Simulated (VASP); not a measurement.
# CS3 (Im-3m) in VASP: further runs

The runs below take CS3 through relaxation of cell and atoms, single point, with PBE+D3(BJ).

All numbers are computed with VASP 6.6.1; they aren't measurements. Logs are shortened: lines on timing, memory, paths and dates and some standing lists are left out, and cuts for length are marked.

## Step 1: The cell of the first run

The structure is cubic, space group Im-3m (No. 229). The conventional cell has a = 4.734 Å, b = 4.734 Å, c = 4.734 Å, α = 90.00°, β = 90.00°, γ = 90.00°. C (site symmetry m-3m) has 6 S at 2.37 Å within 3.1 Å. Within 3.1 Å of S (site symmetry 4/mmm) lie 2 C at 2.37 Å and 4 S at 2.37 Å.

## Step 2: Relaxation of cell and atoms, PBE+D3(BJ)

File INCAR:

```
SYSTEM = CS3
PREC     = Accurate       ! precision mode
ENCUT    = 600            ! plane-wave cutoff, eV
EDIFF    = 1E-6           ! SCF threshold, eV
ISMEAR   = 0              ! smearing method
SIGMA    = 0.1            ! smearing width, eV
LREAL    = .FALSE.        ! projectors in reciprocal space
LASPH    = .TRUE.         ! aspherical terms in the spheres
NELM     = 60             ! most SCF steps
ALGO     = Normal         ! electronic algorithm
ISIF     = 3              ! what is computed and relaxed
LWAVE    = .FALSE.        ! write WAVECAR
LCHARG   = .FALSE.        ! write CHGCAR
GGA      = PE             ! functional
IVDW     = 12             ! dispersion correction
IBRION   = 2              ! ionic algorithm
NSW      = 90             ! ionic steps
EDIFFG   = -0.04          ! ionic threshold
```

File KPOINTS:

```
Automatic mesh
0
G
  6 6 6
  0 0 0
```

File POSCAR:

```
CS3
1.0
   -2.3670688458      2.3670688458      2.3670688458
    2.3670688458     -2.3670688458      2.3670688458
    2.3670688458      2.3670688458     -2.3670688458
C S
1 3
Direct
    0.0000000000      0.0000000000      0.0000000000
    0.0000000000      0.5000000000      0.5000000000
    0.5000000000      0.0000000000      0.5000000000
    0.5000000000      0.5000000000      0.0000000000
```

Potentials or basis: VASP PAW PBE potentials, release 64 (C, S).

Launch:

```console
$ cat potpaw_PBE.64/C/POTCAR potpaw_PBE.64/S/POTCAR > POTCAR
$ mpirun -np 1 vasp_std > vasp.out
```

OUTCAR:

```text
SYSTEM = CS3
   PREC = Accurate
   ENCUT = 600
   EDIFF = 1E-6
   ISMEAR = 0
   LREAL = .FALSE.
   LASPH = .TRUE.
   NELM = 60
   ISIF = 3
   GGA = PE
   IVDW = 12
   IBRION = 2
   NSW = 90
   EDIFFG = -0.04
 IVDW          = 12

 ion  position               nearest neighbor table
   1  0.000  0.000  0.000-   2 2.37   3 2.37   4 2.37   2 2.37   3 2.37   4 2.37
   2  0.000  0.500  0.500-   1 2.37   3 2.37   4 2.37   1 2.37   4 2.37   3 2.37
   3  0.500  0.000  0.500-   1 2.37   2 2.37   4 2.37   4 2.37   1 2.37   2 2.37
   4  0.500  0.500  0.000-   1 2.37   2 2.37   3 2.37   3 2.37   2 2.37   1 2.37

  LATTYP: Found a body centered cubic cell.
 ALAT       =     4.7341376916

  Lattice vectors:

 A1 = (  -2.3670688458,   2.3670688458,   2.3670688458)
 A2 = (   2.3670688458,  -2.3670688458,   2.3670688458)
 A3 = (   2.3670688458,   2.3670688458,  -2.3670688458)

Analysis of symmetry for initial positions (statically):
=====================================================================
 Subroutine PRICEL returns:
 Original cell was already a primitive cell.

 Routine SETGRP: Setting up the symmetry group for a
 body centered cubic supercell.

 Subroutine GETGRP returns: Found 48 space group operations
 (whereof 48 operations were pure point group operations)
 out of a pool of 48 trial point group operations.

The static configuration has the point symmetry O_h .

Analysis of symmetry for dynamics (positions and initial velocities):
=====================================================================
 Subroutine PRICEL returns:
 Original cell was already a primitive cell.

 Routine SETGRP: Setting up the symmetry group for a
 body centered cubic supercell.

 Subroutine GETGRP returns: Found 48 space group operations
 (whereof 48 operations were pure point group operations)
 out of a pool of 48 trial point group operations.

The dynamic configuration has the point symmetry O_h .

 Subroutine INISYM returns: Found 48 space group operations
 (whereof 48 operations are pure point group operations),
 and found     1 'primitive' translations

----------------------------------------------------------------------------------------

                                     Primitive cell

  volume of cell :      53.0509

[... 158 lines left out ...]
 POSITION                                       TOTAL-FORCE (eV/Angst)
 -----------------------------------------------------------------------------------
      0.00000      0.00000      0.00000         0.000000     -0.000000     -0.000000
      2.36707      0.00000      0.00000        -0.000000      0.000000      0.000000
      0.00000      2.36707      0.00000        -0.000000     -0.000000     -0.000000
      0.00000      0.00000      2.36707         0.000000      0.000000      0.000000
 -----------------------------------------------------------------------------------
    total drift:                                0.000000      0.000000     -0.000000

  FREE ENERGIE OF THE ION-ELECTRON SYSTEM (eV)
  ---------------------------------------------------
  free  energy   TOTEN  =       -17.0067361063 eV

  energy  without entropy=      -16.9930551070  energy(sigma->0) =      -16.99989561

--------------------------------------- Ionic step        2  -------------------------------------------

 number of electron      22.0000003 magnetization

 Free energy of the ion-electron system (eV)
  ---------------------------------------------------
  ext. energy  EPLUGINS =         0.00000000
  ---------------------------------------------------
  free energy    TOTEN  =       -15.59876824 eV

  energy without entropy =      -15.58503083  energy(sigma->0) =      -15.59189954

 E-fermi :   8.4294     XC(G=0): -11.3165

 val. band max:        8.3046188058   @ k =   0.5000   0.0000   0.0000
 cond. band min:       8.4583196463   @ k =   0.3333   0.1667   0.0000
 fundamental gap:      0.1537008405
 Fermi energy:         8.4294368545

 k-point     1 :       0.0000    0.0000    0.0000
  band No.  band energies     occupation
      1      -9.9615      2.00000
      2      -2.6636      2.00000
      3      -2.6636      2.00000
      4       0.3336      2.00000
      5       1.3166      2.00000
      6       1.3166      2.00000
      7       1.3166      2.00000
      8       3.3253      2.00000
      9       3.3253      2.00000
     10       3.3253      2.00000
     11      10.9248      0.00000
     12      10.9248      0.00000
     13      10.9248      0.00000
     14      11.2928      0.00000
[... 257 lines left out ...]
      2      -6.8581      2.00000
      3      -3.8421      2.00000
      4      -0.8517      2.00000
      5      -0.8517      2.00000
      6      -0.8517      2.00000
      7       2.8953      2.00000
      8       5.0938      2.00000
      9       5.0938      2.00000
     10       5.0938      2.00000
     11      13.1254      0.00000
     12      13.1254      0.00000
     13      13.1254      0.00000
     14      13.2769      0.00000
     15      13.2769      0.00000

------------------------ aborting loop because EDIFF is reached ----------------------------------------

 Edisp (eV)   -1.40825

 E8    (eV) :    -0.4943

  FORCE on cell =-STRESS in cart. coord.  units (eV):
  Direction    XX          YY          ZZ          XY          YZ          ZX
  --------------------------------------------------------------------------------------
  -------------------------------------------------------------------------------------
  Total      -0.07103    -0.07103    -0.07103     0.00000     0.00000    -0.00000
  in kB      -2.13220    -2.13220    -2.13220     0.00000     0.00000    -0.00000
  external pressure =       -2.13 kB  Pullay stress =        0.00 kB

 VOLUME and BASIS-vectors are now :
 -----------------------------------------------------------------------------
  energy-cutoff  :      600.00
  volume of cell :       53.37
      direct lattice vectors                 reciprocal lattice vectors
    -2.371864166  2.371864166  2.371864166     0.000000000  0.210804652  0.210804652
     2.371864166 -2.371864166  2.371864166     0.210804652  0.000000000  0.210804652
     2.371864166  2.371864166 -2.371864166     0.210804652  0.210804652  0.000000000

 POSITION                                       TOTAL-FORCE (eV/Angst)
 -----------------------------------------------------------------------------------
      0.00000      0.00000      4.74373        -0.000000      0.000000      0.000000
      2.37186      0.00000      0.00000         0.000000     -0.000000      0.000000
      2.37186      0.00000      2.37186        -0.000000     -0.000000      0.000000
      0.00000      0.00000      2.37186         0.000000     -0.000000     -0.000000
 -----------------------------------------------------------------------------------
    total drift:                                0.000000      0.000000      0.000000

  FREE ENERGIE OF THE ION-ELECTRON SYSTEM (eV)
  ---------------------------------------------------
  free  energy   TOTEN  =       -17.0070220682 eV

  energy  without entropy=      -16.9932846613  energy(sigma->0) =      -17.00015336

 reached required accuracy - stopping structural energy minimisation
```

OSZICAR:

```text
N       E                     dE             d eps       ncg     rms          rms(c)
DAV:   1     0.941737819272E+02    0.94174E+02   -0.11647E+04   480   0.150E+03
DAV:   2    -0.110359512316E+02   -0.10521E+03   -0.10326E+03   648   0.219E+02
DAV:   3    -0.157606618530E+02   -0.47247E+01   -0.46051E+01   606   0.510E+01
[... 13 lines left out ...]
DAV:   3    -0.155989004084E+02    0.37053E-03   -0.14023E-03   719   0.191E-01    0.118E-01
DAV:   4    -0.155987735764E+02    0.12683E-03   -0.43928E-04   578   0.125E-01    0.426E-02
DAV:   5    -0.155987713462E+02    0.22302E-05   -0.17555E-05   702   0.277E-02    0.261E-02
DAV:   6    -0.155987677344E+02    0.36117E-05   -0.38810E-06   569   0.970E-03    0.562E-03
DAV:   7    -0.155987682415E+02   -0.50708E-06   -0.17702E-06   451   0.622E-03
   2 F= -.17007022E+02 E0= -.17000153E+02  d E =-.285962E-03
```

Wall time 13 s (1 thread of Intel Xeon 6975P-C (Granite Rapids), shared host); peak memory 0.21 GiB.

Results:

| Property | Result |
| --- | --- |
| Free energy | -17.0070 eV |
| Relaxed volume | 13.34 Å³/atom |
| Relaxed cell | a = 4.108 Å, b = 4.108 Å, c = 4.108 Å, α = 109.47°, β = 109.47°, γ = 109.47° |
| Space group after relaxing (to 0.05 Å) | Im-3m (No. 229) |
| Energy gained by relaxing | 0.1 meV/atom |
| Ionic steps | 2 |
| Pressure after relaxing | -0.2 GPa |
| Band gap on the k mesh | zero (band 11 reaches 13.13 eV, above the bottom of band 12 at 7.69 eV) |
| Dispersion energy per atom | -0.352 eV |

The path:
```csv
step,energy change (eV),largest force (eV/Å),pressure (GPa),volume (Å³)
1,0.0000,0.0000,0.51,53.05
2,-0.0003,0.0000,-0.21,53.37
```

Final structure:
```cif
data_structure
_symmetry_space_group_name_H-M 'P 1'
_symmetry_Int_Tables_number 1
_cell_length_a 4.1082
_cell_length_b 4.1082
_cell_length_c 4.1082
_cell_angle_alpha 109.471
_cell_angle_beta 109.471
_cell_angle_gamma 109.471
_cell_volume 53.37
loop_
_atom_site_label
_atom_site_type_symbol
_atom_site_fract_x
_atom_site_fract_y
_atom_site_fract_z
_atom_site_occupancy
C1 C 0.00000 0.00000 0.00000 1
S1 S 0.00000 0.50000 0.50000 1
S2 S 0.50000 0.00000 0.50000 1
S3 S 0.50000 0.50000 0.00000 1
```

Levels at points of the mesh, in eV from the Fermi level:
```tsv
k point	band 7	band 8	band 9	band 10	band 11	band 12	band 13	band 14	band 15
(0.00, 0.00, 0.00)	-7.11	-5.10	-5.10	-5.10	2.50	2.50	2.50	2.86	2.86
(0.50, 0.00, 0.00)	-3.80	-3.01	-2.65	-2.43	-0.87	-0.12	0.77	1.14	4.40
(0.50, 0.50, 0.50)	-5.53	-3.34	-3.34	-3.34	4.70	4.70	4.70	4.85	4.85
```

Caveat: pairwise dispersion overbinds metals, which lowers pressure and volume.

## Step 3: Single point, PBE+D3(BJ)

This run uses another cell than the first one, of 13.38 Å³/atom, 1.009 times its volume.

File INCAR:

```
PREC     = Accurate       # precision mode
ENCUT    = 520            # plane-wave cutoff, eV
EDIFF    = 1E-6           # SCF threshold, eV
ISMEAR   = 0              # smearing method
SIGMA    = 0.1            # smearing width, eV
LREAL    = False          # projectors in reciprocal space
LASPH    = True           # aspherical terms in the spheres
NELM     = 60             # most SCF steps
ALGO     = Normal         # electronic algorithm
ISIF     = 2              # what is computed and relaxed
LWAVE    = False          # write WAVECAR
LCHARG   = False          # write CHGCAR
GGA      = PE             # functional
IVDW     = 12             # dispersion correction
NBANDS   = 19             # bands
```

File KPOINTS:

```
regular mesh
0
Gamma
  14 14 14
```

File POSCAR:

```
CS3
1.0
   -2.3740594734      2.3740594734      2.3740594734
    2.3740594734     -2.3740594734      2.3740594734
    2.3740594734      2.3740594734     -2.3740594734
C S
1 3
Direct
    0.0000000000      0.0000000000      0.0000000000
    0.0000000000      0.5000000000      0.5000000000
    0.5000000000      0.0000000000      0.5000000000
    0.5000000000      0.5000000000      0.0000000000
```

Potentials or basis: VASP PAW PBE potentials, release 64 (C, S).

Launch:

```console
$ cat potpaw_PBE.64/C/POTCAR potpaw_PBE.64/S/POTCAR > POTCAR
$ mpirun -np 1 vasp_std > vasp.out
```

Run time: 29 s. Hardware: 1 thread of Intel Xeon 6975P-C (Granite Rapids), shared host; peak memory 0.23 GiB.

It converged, with:

```
Free energy                : -17.0400 eV
Pressure                   : -0.2 GPa
Band gap on the k mesh     : zero (band 11 reaches 13.02 eV, above the bottom of band 12 at 6.69 eV)
Dispersion energy per atom : -0.351 eV
```

Levels at points of the mesh, in eV from the Fermi level:
```
           k point  band 7  band 8  band 9  band 10  band 11  band 12  band 13  band 14  band 15  band 16
(0.00, 0.00, 0.00)   -7.12   -5.17   -5.17    -5.17     2.47     2.47     2.47     2.79     2.79     2.79
(0.50, 0.00, 0.00)   -3.82   -3.06   -2.68    -2.48    -0.91    -0.23     0.70     1.04     4.28     4.45
(0.50, 0.50, 0.50)   -5.63   -3.39   -3.39    -3.39     4.57     4.57     4.57     4.80     4.80     4.80
```

Caveat: pairwise dispersion overbinds metals, which lowers pressure and volume.

## Step 4: Relaxation of cell and atoms, PBE+D3(BJ), collinear spin, ferromagnetic start

This run uses another cell than the first one, of 20.97 Å³/atom, 1.581 times its volume.

File INCAR:

```
PREC = Accurate
ENCUT = 600
EDIFF = 1E-7
ISMEAR = 0
SIGMA = 0.1
LREAL = F
LASPH = T
NELM = 150
ALGO = Normal
ISIF = 3
LWAVE = F
LCHARG = F
ISPIN = 2
MAGMOM = 1 0 0 0
LORBIT = 11
GGA = PE
IVDW = 12
IBRION = 2
NSW = 90
EDIFFG = -0.04
```

File KPOINTS:

```
regular mesh
0
Gamma
  4 4 4
```

File POSCAR:

```
CS3
1.0
   -2.7578086500      2.7578086500      2.7578086500
    2.7578086500     -2.7578086500      2.7578086500
    2.7578086500      2.7578086500     -2.7578086500
C S
1 3
Direct
    0.0000000000      0.0000000000      0.0000000000
    0.0000000000      0.5000000000      0.5000000000
    0.5000000000      0.0000000000      0.5000000000
    0.5000000000      0.5000000000      0.0000000000
```

Launch:

```console
$ cat potpaw_PBE.64/C/POTCAR potpaw_PBE.64/S/POTCAR > POTCAR
$ mpirun -np 1 vasp_std > vasp.out
```

Wall time 1.7 min (1 thread of Intel Xeon 6975P-C (Granite Rapids), shared host); peak memory 0.28 GiB.

The run converged. Its results:

* Free energy: -17.0670 eV
* Relaxed volume: 13.22 Å³/atom
* Relaxed cell: a = 4.096 Å, b = 4.096 Å, c = 4.096 Å, α = 109.47°, β = 109.47°, γ = 109.47°
* Space group after relaxing (to 0.05 Å): Im-3m (No. 229)
* Energy gained by relaxing: 591.6 meV/atom
* Ionic steps: 8
* Pressure after relaxing: 0.0 GPa
* Net moment: 0.00 μB per cell
* Valence electrons inside the program's atomic spheres: C 2.08; S 3.53
* Dispersion energy per atom: -0.355 eV

The path:
```tsv
step	energy change (eV)	largest force (eV/Å)	pressure (GPa)	volume (Å³)
1	0.0000	0.0000	-17.13	83.90
2	-2.1594	0.0000	-9.41	59.50
3	-2.3469	0.0000	4.74	51.45
4	-2.3605	0.0000	-1.90	53.81
5	-2.3659	0.0000	-0.50	53.11
6	-2.3655	0.0000	0.80	52.59
7	-2.3659	0.0000	-0.53	53.12
8	-2.3663	0.0000	0.00	52.89
```

Final structure:
```
C S
1.0
    -2.36474    2.36474    2.36474
     2.36474   -2.36474    2.36474
     2.36474    2.36474   -2.36474
C S
1 3
Direct
  0.00000 0.00000 0.00000
  0.00000 0.50000 0.50000
  0.50000 0.00000 0.50000
  0.50000 0.50000 0.00000
```

Levels at points of the mesh, in eV from the Fermi level:
Spin up:
```csv
k point,band 7,band 8,band 9,band 10,band 11,band 12,band 13,band 14,band 15,band 16
"(0.00, 0.00, 0.00)",-7.33,-5.24,-5.24,-5.24,2.31,2.31,2.31,2.80,2.80,2.80
"(0.50, 0.00, 0.00)",-3.98,-3.15,-2.81,-2.56,-1.00,-0.18,0.70,1.11,4.40,4.40
"(0.50, 0.50, 0.50)",-5.55,-3.46,-3.46,-3.46,4.70,4.70,4.70,4.76,4.76,4.76
```
Spin down:
```tsv
k point	band 8	band 9	band 10	band 11	band 12	band 13	band 14	band 15
(0.00, 0.00, 0.00)	-5.24	-5.24	-5.24	2.31	2.31	2.31	2.80	2.80
(0.50, 0.00, 0.00)	-3.15	-2.81	-2.56	-1.00	-0.18	0.70	1.11	4.40
(0.50, 0.50, 0.50)	-3.46	-3.46	-3.46	4.70	4.70	4.70	4.76	4.76
```

Caveat: the k points lie up to 0.47 Å⁻¹ apart in the final cell; the volume moved by over 15 % at a fixed basis, so the end points are rough; the bands computed are all filled at some k points, so no gap is given.

## Step 5: Relaxation of cell and atoms, PBE+D3(BJ)

This run uses another cell than the first one, of 13.32 Å³/atom, 1.004 times its volume.

File INCAR:

```
SYSTEM = CS3
PREC = Accurate
ENCUT = 600
EDIFF = 1E-6
ISMEAR = 0
SIGMA = 0.1
LREAL = .FALSE.
LASPH = .TRUE.
NELM = 100
ALGO = Normal
ISIF = 3
LWAVE = .FALSE.
LCHARG = .FALSE.
GGA = PE
IVDW = 12
IBRION = 2
NSW = 100
EDIFFG = -0.01
```

File KPOINTS:

```
regular mesh
0
G
  14 14 14
  0 0 0
```

File POSCAR:

```
CS3
1.0
   -2.3702059980      2.3702059980      2.3702059980
    2.3702059980     -2.3702059980      2.3702059980
    2.3702059980      2.3702059980     -2.3702059980
C S
1 3
Direct
    0.0000000000      0.0000000000      0.0000000000
    0.0000000000      0.5000000000      0.5000000000
    0.5000000000      0.0000000000      0.5000000000
    0.5000000000      0.5000000000      0.0000000000
```

Launch:

```console
$ cat potpaw_PBE.64/C/POTCAR potpaw_PBE.64/S/POTCAR > POTCAR
$ mpirun -np 1 vasp_std > vasp.out
```

Run time: 2.4 min. Hardware: 1 thread of Oxide Virtual Turin-like, shared host; peak memory 0.23 GiB.

It converged, with:

```yaml
Free_energy: -17.0403 eV
Relaxed_volume: 13.37 Å³/atom
Relaxed_cell: a = 4.111 Å, b = 4.111 Å, c = 4.111 Å, α = 109.47°, β = 109.47°, γ = 109.47°
Space_group_after_relaxing_to_0.05_Å: Im-3m (No. 229)
Energy_gained_by_relaxing: 0.0 meV/atom
Ionic_steps: 2
Pressure_after_relaxing: -0.1 GPa
Dispersion_energy_per_atom: -0.351 eV
```

The path:
```
step  energy change (eV)  largest force (eV/Å)  pressure (GPa)  volume (Å³)
   1              0.0000                0.0000            0.35        53.26
   2             -0.0002                0.0000           -0.10        53.48
```

Final structure:
```
C S
1.0
    -2.37350    2.37350    2.37350
     2.37350   -2.37350    2.37350
     2.37350    2.37350   -2.37350
C S
1 3
Direct
  0.00000 0.00000 0.00000
  0.00000 0.50000 0.50000
  0.50000 0.00000 0.50000
  0.50000 0.50000 0.00000
```

Levels at points of the mesh, in eV from the Fermi level:
```
           k point  band 9  band 10  band 11  band 12  band 13  band 14
(0.00, 0.00, 0.00)   -5.18    -5.18     2.46     2.46     2.46     2.79
(0.50, 0.00, 0.00)   -2.68    -2.48    -0.91    -0.23     0.70     1.05
(0.50, 0.50, 0.50)   -3.39    -3.39     4.58     4.58     4.58     4.81
```

Caveat: the bands computed are all filled at some k points, so no gap is given.

## Step 6: Summary

```tsv
task	spin	cell	k mesh	cutoff (eV)	gap on the mesh (eV)	pressure (GPa)	relaxed volume (Å³/atom)
relaxation of cell and atoms	off	relaxed from a = 4.100 Å, angles 109.5°, 4 atoms	6 × 6 × 6	600	none	-0.2	13.34
single point	off	a = 4.112 Å, angles 109.5°, 4 atoms	14 × 14 × 14	520	none	-0.2	-
relaxation of cell and atoms	collinear, ferromagnetic start	relaxed from a = 4.777 Å, angles 109.5°, 4 atoms	4 × 4 × 4	600	-	0.0	13.22
relaxation of cell and atoms	off	relaxed from a = 4.105 Å, angles 109.5°, 4 atoms	14 × 14 × 14	600	-	-0.1	13.37
```

Alike in all rows: level PBE+D3(BJ); potentials or basis VASP PAW PBE potentials, release 64 (C, S); smearing gaussian 0.1 eV.

Caveats: some runs use coarse meshes; pairwise dispersion overbinds metals, which lowers pressure and volume (some runs); the bands computed are all filled at some k points, so no gap is given (some runs); the volume moved by over 15 % at a fixed basis, so the end points are rough (some runs).

Total energies depend on the potentials used, so only differences within one code and one set of settings carry meaning.

The «fundamental gap» in VASP's log is the distance between the sampled levels on either side of the Fermi energy, which even a metal has on a finite mesh.

In VASP's log, the TOTEN of an electronic step leaves out the dispersion correction, which the final TOTEN includes.

Checking the settings:

There is a warning in the output of one of the VASP runs behind these results (CS3, PBE+D3(BJ), 4×4×4 mesh):

```
Your highest band is occupied at some k-points! Unless you are
performing a calculation for an insulator or semiconductor, without
unoccupied bands, you have included TOO FEW BANDS!! Please increase
the parameter NBANDS in file INCAR to ensure that the highest band
is unoccupied at all k-points. It is always recommended to include
a few unoccupied bands to accelerate the convergence of
molecular-dynamics runs (even for insulators or semiconductors),
since the presence of unoccupied bands improves wavefunction
prediction and helps to suppress 'band-crossings'.
```

With 16 bands the highest one wasn't always empty. A run without an empty band can't tell whether further states should be occupied, and if they should, its results are off.

The run was repeated with this line in the INCAR, all else as before:

```
NBANDS = 23
```

The warning no longer appears.

|  | first run | second run |
| --- | --- | --- |
| energy per atom, σ → 0 (eV) | -4.2659 | -4.2659 |
| relaxed volume per atom (Å³) | 13.22 | 13.22 |
| relaxed length of the first cell vector (Å) | 4.096 | 4.096 |

Here the values hardly move, which could only be known by checking.

Both runs used VASP 6.6.1, the later one in a build with local bug fixes. The second took 223 s on one core of an Intel Xeon Platinum 8375C, on a shared host.
